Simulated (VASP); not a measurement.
# VASP on Ce3B: levels and jobs varied, part 2 of 2

How do the results for Ce3B move with the method? The cell is invented: it takes the structure of a Materials Project entry for Ce3Al (space group 221 there), with some of its atoms replaced by other elements, volume scaled by an estimate. It may not be a known or stable phase.

VASP 6.6.1, plane waves and PAW; the level of theory is named at each step.

So far, pressure (GPa): step 2 (relaxation of the start cell, PBE) 0.0209; step 3 (second relaxation, PBE) -0.0476; step 4 (reference run, PBE) -0.0427; step 5 (bands along the symmetry lines (PBE + D2), PBE with D2) -4.10.

The structure was built from a prototype and need not be the compound's stable phase.

### Step 7. Ionic relaxation at fixed cell (LDA, atoms displaced) with a changed input

This step: LDA, spin-polarised from a ferromagnetic start; plane waves and PAW (Ce, B); invented cell (VASP 6.6.1).

With the cell held (ISIF = 2), the atoms move to where the forces vanish. LDA, the lowest rung, knows the local density alone. Some settings are moved from the usual, to see what they do.

INCAR

```
SYSTEM = Ce3B
PREC = Accurate
ENCUT = 420
EDIFF = 1E-08
NELM = 100
ISMEAR = 1
SIGMA = 0.1
LREAL = .FALSE.
ALGO = Normal
GGA = CA
ISPIN = 2
MAGMOM = 1 1 1 0
LMAXMIX = 6
LORBIT = 11
LWAVE = .FALSE.
LCHARG = .FALSE.
KPAR = 2
IBRION = 2
NSW = 60
ISIF = 2
EDIFFG = -0.01
BMIX = 3
```

POSCAR

```
Ce3B
1.0
    4.3673661331      0.0000000000      0.0000000000
    0.0000000000      4.3673661331      0.0000000000
    0.0000000000      0.0000000000      4.3673661331
Ce B
3 1
Direct
    0.4992110000      0.4942330000     -0.0224530000
    0.5011350000      0.0186520000      0.5049810000
    0.0151640000      0.4889140000      0.5007860000
   -0.0075980000      0.0226320000      0.0164810000
```

KPOINTS

```
Automatic mesh
0
Gamma
1 1 1
0 0 0
```

Potentials, in the order of the species: Ce and B (PBE family, release 64).

Launch:

```
> mpirun -np 2 vasp_std
```

It took 4.9 min on 2 MPI ranks of AMD EPYC 7R43, shared host; peak memory 0.3 GiB.

The run converged; its settings lie outside those of the reference runs, so its numbers are set aside.

Settings moved from the usual: EDIFF = 1e-08, BMIX = 3.0 and k-mesh = 1×1×1.

BMIX acts on the way to self-consistency or on speed; a fully converged result doesn't depend on them, though slow mixing can meet EDIFF with the stress still off.

### Step 8. Relaxing cell and atoms (PW91, through ASE) with a changed input

This step: PW91, spin-polarised from a ferromagnetic start; plane waves and PAW (Ce, B); invented cell (VASP 6.6.1).

The start need not lie at this functional's minimum. ISIF = 3 frees volume, shape and positions, and EDIFFG sets the threshold on forces and stress at which the search stops. PW91 is the forerunner of PBE and gives much the same. Some settings are moved from the usual, to see what they do.

run.py

```python
import numpy as np
from ase.calculators.vasp import Vasp
from ase.io import read

atoms = read('Ce3B.xyz')

calc = Vasp(
    pp='PBE',
    prec='Accurate',
    encut=400,
    ediff=1e-06,
    nelm=100,
    ismear=-1,
    sigma=0.02,
    lreal=False,
    algo='Normal',
    gga='91',
    ispin=2,
    lmaxmix=6,
    lorbit=11,
    lwave=False,
    lcharg=False,
    kpar=2,
    ibrion=2,
    nsw=60,
    isif=3,
    ediffg=-0.01,
    pp_version='64',
    setups={'Ce': '', 'B': ''},
    kpts=(5, 5, 5),
    gamma=True,
    txt='vasp.out',
    magmom=[1.0, 1.0, 1.0, 0.0],
)
atoms.calc = calc

print("energy (eV):", round(atoms.get_potential_energy(), 6))
print("Fermi level (eV):", round(calc.get_fermi_level(), 4))
print("forces (eV/A):")
print(np.round(atoms.get_forces(), 4))
print("stress (GPa, Voigt, tension positive):", np.round(atoms.get_stress() * 160.21766, 3))
print("magnetic moment (muB):", round(atoms.get_magnetic_moment(), 3))
print("cell (A, degrees):", np.round(atoms.cell.cellpar(), 4))
print("volume (A^3):", round(atoms.get_volume(), 4))
print("positions:")
print(np.round(atoms.get_scaled_positions(), 5))
```

Ce3B.xyz

```xyz
4
Lattice="4.3368100000 -0.0543320000 0.0186760000 -0.0543320000 4.4866030000 0.0424650000 0.0186760000 0.0424650000 4.2823880000" Properties=species:S:1:pos:R:3 pbc="T T T"
Ce     2.1412390000      2.2161355000      0.0305705000
Ce     2.1777430000     -0.0059335000      2.1505320000
Ce    -0.0178280000      2.2645340000      2.1624265000
B      0.0000000000      0.0000000000      0.0000000000
```

Launch:

```
> export ASE_VASP_COMMAND="mpirun -np 2 vasp_std"
> python run.py
```

The job ended after 10 min (2 MPI ranks; peak memory 0.5 GiB).

The run was stopped at its time limit, by a STOPCAR file.

By then 8 ionic steps had been finished.

### Step 9. Density of states (RPBE + D3(BJ) + SOC) with a changed input

This step: RPBE with D3(BJ), spin-orbit coupling, spin-polarised from a ferrimagnetic start; plane waves and PAW (Ce, B); invented cell (VASP 6.6.1).

Here the states are counted by energy and projected on the atoms. The mesh is finer than in the run before. RPBE by itself binds more weakly than PBE and expands cells. D3 with Becke-Johnson damping keeps a finite attraction at short range. Spin-orbit coupling needs spinors and the noncollinear program, where each band holds one electron. Some settings are moved from the usual, to see what they do.

INCAR

```
SYSTEM = Ce3B
PREC = Accurate
ENCUT = 420
EDIFF = 1E-06
NELM = 100
ISMEAR = -5
SIGMA = 0.2
LREAL = .FALSE.
ALGO = Normal
GGA = RP
IVDW = 12
LNONCOLLINEAR = .TRUE.
MAGMOM = 0 0 1 -0 -0 -1 0 0 1 0 0 0
NBANDS = 50
GGA_COMPAT = .FALSE.
LASPH = .TRUE.
LSORBIT = .TRUE.
LORBMOM = .TRUE.
ISYM = -1
LMAXMIX = 6
LORBIT = 11
LWAVE = .FALSE.
LCHARG = .FALSE.
KPAR = 2
NEDOS = 2001
```

POSCAR

```
Ce3B
1.0
    4.3673661331      0.0000000000      0.0000000000
    0.0000000000      4.3673661331      0.0000000000
    0.0000000000      0.0000000000      4.3673661331
Ce B
3 1
Direct
    0.5000000000      0.5000000000      0.0000000000
    0.5000000000      0.0000000000      0.5000000000
    0.0000000000      0.5000000000      0.5000000000
    0.0000000000      0.0000000000      0.0000000000
```

KPOINTS

```
Automatic mesh
0
Gamma
8 8 8
0 0 0
```

Launch:

```
> mpirun -np 2 vasp_ncl
```

It took 11 min on 2 MPI ranks.

The run was stopped at its time limit, by a STOPCAR file.

### Step 10. Results

| Item | Value |
| --- | --- |
| relaxed volume (PBE, 5×5×5 mesh, ferromagnetic start) | 20.83 Å³/atom |
| relaxed conventional cell a, b, c (PBE, 5×5×5 mesh, ferromagnetic start) | 4.367, 4.367, 4.367 Å |
| space group after relaxing, within 0.02 Å (held by the run) (PBE, 5×5×5 mesh, ferromagnetic start) | Pm-3m (No. 221) |
| pressure (PBE, 5×5×5 mesh, ferromagnetic start) | -0.0427 GPa |
| moment of the cell (PBE, 5×5×5 mesh, ferromagnetic start) | 0.930 μB |
| largest site moment (PBE, 5×5×5 mesh, ferromagnetic start) | 0.279 μB on Ce1 |
| band gap (PBE + D2, 5×5×5 mesh, ferromagnetic start) | none, a metal |

In words: Total energies from different functionals or data sets have different zeros and can't be compared. Not obtained: density of states (LAK), because the run hit its time limit. Not obtained: density of states (RPBE + D3(BJ) + SOC) with a changed input, because the run hit its time limit. Not obtained: the relaxation with PW91, because the run hit its time limit. Relaxation of the start cell: The cell shrank by 13.0 % in volume. Relaxation of the start cell: Of the spin moment in the PAW sphere by atom, the largest in size is 0.282 μB, on Ce1. Bands along the symmetry lines (PBE + D2): Of the spin moment in the PAW sphere by atom, the largest in size is 0.236 μB, on Ce1. Bands along the symmetry lines (PBE + D2), spin up: Of the bands kept, 3 cross the Fermi level on this path. Bands along the symmetry lines (PBE + D2), spin down: Of the bands kept, 5 cross the Fermi level on this path. Spin-orbit coupling is left out of the runs that finished, and with elements this heavy it would split and shift bands near the Fermi level. The k-sampling is coarse for a metal, so the Fermi level, moments, pressures and the shape of the cell carry errors. Only the typed magnetic starts were tried, so the magnetic ground state may differ and with it the other results. No search among competing phases was made. All values are for a static lattice at zero temperature.

### A fault in the set-up: LASPH was left off

The main run discussed here is shown in an earlier part, not in this one.

The input of the cell relaxation of Ce3B at PBE with 23.94 Å³ of cell an atom doesn't set LASPH, which is off by default. Inside the PAW spheres, exchange and correlation then miss part of what the density's non-spherical shape contributes. That usually matters most for d and f shells, such as those of Ce, and VASP doesn't warn of it.

The rerun turns LASPH on. Its thresholds are tighter too, and the first input is also run with tightened thresholds, to tell their effect from the setting's. Changes to INCAR:

```diff
-EDIFF = 1E-06
+EDIFF = 1E-08
-NELM = 100
+NELM = 300
-NSW = 60
+NSW = 200
-EDIFFG = -0.01
+EDIFFG = -0.0035
+LASPH = .TRUE.
```

The runs of the test:

| run | LASPH | volume (Å³/atom) | lattice constant a (Å) | largest atomic moment (μB) | wall time |
| --- | --- | --- | --- | --- | --- |
| first run | off | 20.826 | 4.367 | 0.282 | 2.6 min |
| tighter thresholds | off | 20.835 | 4.368 | 0.283 | 1.8 min |
| rerun | on | 20.877 | 4.371 | 0.387 | 2.7 min |

The first run was on 2 MPI ranks of AMD EPYC 7R43 (Zen 3), shared host. The new runs used another build of VASP 6.6.1, on 2 MPI ranks of AMD EPYC (Zen 3) in a virtual machine, shared host.

The same test was made on these other runs of the study:

| run | quantity | first | rerun | wall time, on various hosts |
| --- | --- | --- | --- | --- |
| PBE cell relaxation, first cell vector 4.367 Å, with tighter thresholds too in the rerun | volume (Å³/atom) | 20.826 | 20.864 | 74 s (2 ranks) → 60 s (2 ranks) |
|  | largest atomic moment (μB) | 0.279 | 0.382 |  |
| PBE run, first cell vector 4.367 Å, with tighter thresholds too in the rerun | pressure (GPa) | -0.04 | 0.10 | 77 s (2 ranks) → 38 s (2 ranks) |
|  | largest atomic moment (μB) | 0.279 | 0.377 |  |
| PBE with D2 band run, first cell vector 4.367 Å, with tighter thresholds too in the rerun | pressure (GPa) | -4.10 | -3.98 | 6.2 min (2 ranks) → 3.1 min (2 ranks) |
|  | largest atomic moment (μB) | 0.236 | 0.299 |  |

The largest atomic moment goes from 0.282 to 0.387 μB (+37.2 %). The rerun also ends with another magnetic moment than the first run. An open f shell has many self-consistent states close together, and a small change of settings can tip a run from one into another. So part of these changes can be a change of state, and no run here is shown to hold the lowest.

[Lines on the potential files, build, host, timing and source positions are cut from VASP's logs without a mark.]

[Logs are printed without paths, hosts, clocks, repeated set-up lines and the standing remarks that a program may print on its own settings, such as how far it seeks lower states.]

[Hosts, paths, dates, database ids (printed as entryN), source tags and the programs' standing remarks are cut or masked in the printed files.]

[In band tables of VASP the shares of atoms and orbitals are scaled to a sum of 1 inside the atoms' spheres.]
